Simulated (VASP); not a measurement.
Here is a VASP 6.6.1 calculation.

Contents of POSCAR:

```
HfO2
1.0
    0.0000000000      2.5291823190      2.5291823190
    2.5291823190      0.0000000000      2.5291823190
    2.5291823190      2.5291823190      0.0000000000
Hf O
1 2
Direct
    0.0000000000      0.0000000000      0.0000000000
    0.2500000000      0.2500000000      0.2500000000
    0.7500000000      0.7500000000      0.7500000000
```

INCAR.step1

```
ALGO = Normal
EDIFF = 1E-8
ENCUT = 500
GGA = PE
ISMEAR = 0
LASPH = T
LCHARG = F
LREAL = F
LWAVE = T
NELM = 100
PREC = Accurate
SIGMA = 0.01
```

File INCAR.step2:

```
ALGO = Exact
EDIFF = 1E-8
ENCUT = 500
GGA = PE
ISMEAR = 0
ISTART = 1
LASPH = T
LCHARG = F
LOPTICS = T
LREAL = F
LWAVE = T
NBANDS = 52
NELM = 1
PREC = Accurate
SIGMA = 0.01
```

File INCAR.step3:

```
ALGO = EVGW0
EDIFF = 1E-8
ENCUT = 500
ENCUTGW = 60.0
GGA = PE
ISMEAR = 0
ISTART = 1
LASPH = T
LCHARG = F
LREAL = F
LWAVE = F
NBANDS = 52
NBANDSGW = 20
NELMGW = 1
NOMEGA = 48
PREC = Accurate
PRECFOCK = Fast
SIGMA = 0.01
```

Contents of KPOINTS:

```
k-points
0
Gamma
  4 4 4
```

Potentials or basis: VASP PAW PBE potentials, release 64 (Hf_sv_GW, O_GW).

Run with:

```sh
$ cat potpaw_PBE.64/Hf_sv_GW/POTCAR potpaw_PBE.64/O_GW/POTCAR > POTCAR
$ cp INCAR.step1 INCAR
$ mpirun -np 1 vasp_std > vasp.out
$ cp INCAR.step2 INCAR
$ mpirun -np 1 vasp_std > vasp.out
$ cp INCAR.step3 INCAR
$ mpirun -np 1 vasp_std > vasp.out
```

Task: Estimate the quasiparticle gap.

Result: 5.09 eV.

Task: Estimate the least direct quasiparticle gap.

Result: 5.09 eV.

Task: Predict the band gap on the k mesh, mean-field level.

Result: 3.81 eV, direct.

Caveat: the k points lie up to 0.54 Å⁻¹ apart; screening cutoff and mesh are small and nothing is extrapolated, so the quasiparticle values aren't converged; spin-orbit coupling is left out, which moves the levels of the heavy elements. A k mesh can miss the band edges.

A closer look at the VASP input:

There is a fault in the input of the VASP run above. The frequency grid, with NOMEGA = 48 and OMEGAMAX left to VASP, is too coarse. By default VASP stretches the grid to reach the deepest valence level, and Hf_sv_GW holds deep semicore states, so few points are left for the transitions near the gap.

So the calculation was run again with these lines in the INCAR, and nothing else changed:

```
NOMEGA = 96
OMEGAMAX = 30
```

A third run, with NOMEGA = 192, tests whether that is enough.

|  | first run | second run | third run |
| --- | --- | --- | --- |
| quasiparticle gap (eV) | 5.09 | 4.99 | 4.98 |

The coarse grid made the gap 0.10 eV wider than the second run's. Refining further moves it by only 0.01 eV, so about 4.98 eV is the value to keep from these settings. The k mesh, the bands and the response cutoff are unchanged, so this says nothing about their convergence.

All runs used VASP 6.6.1, the later ones in a build with local bug fixes that don't change this comparison. The second took 62 s on one core of an Intel Xeon 6975P-C, on a shared host.
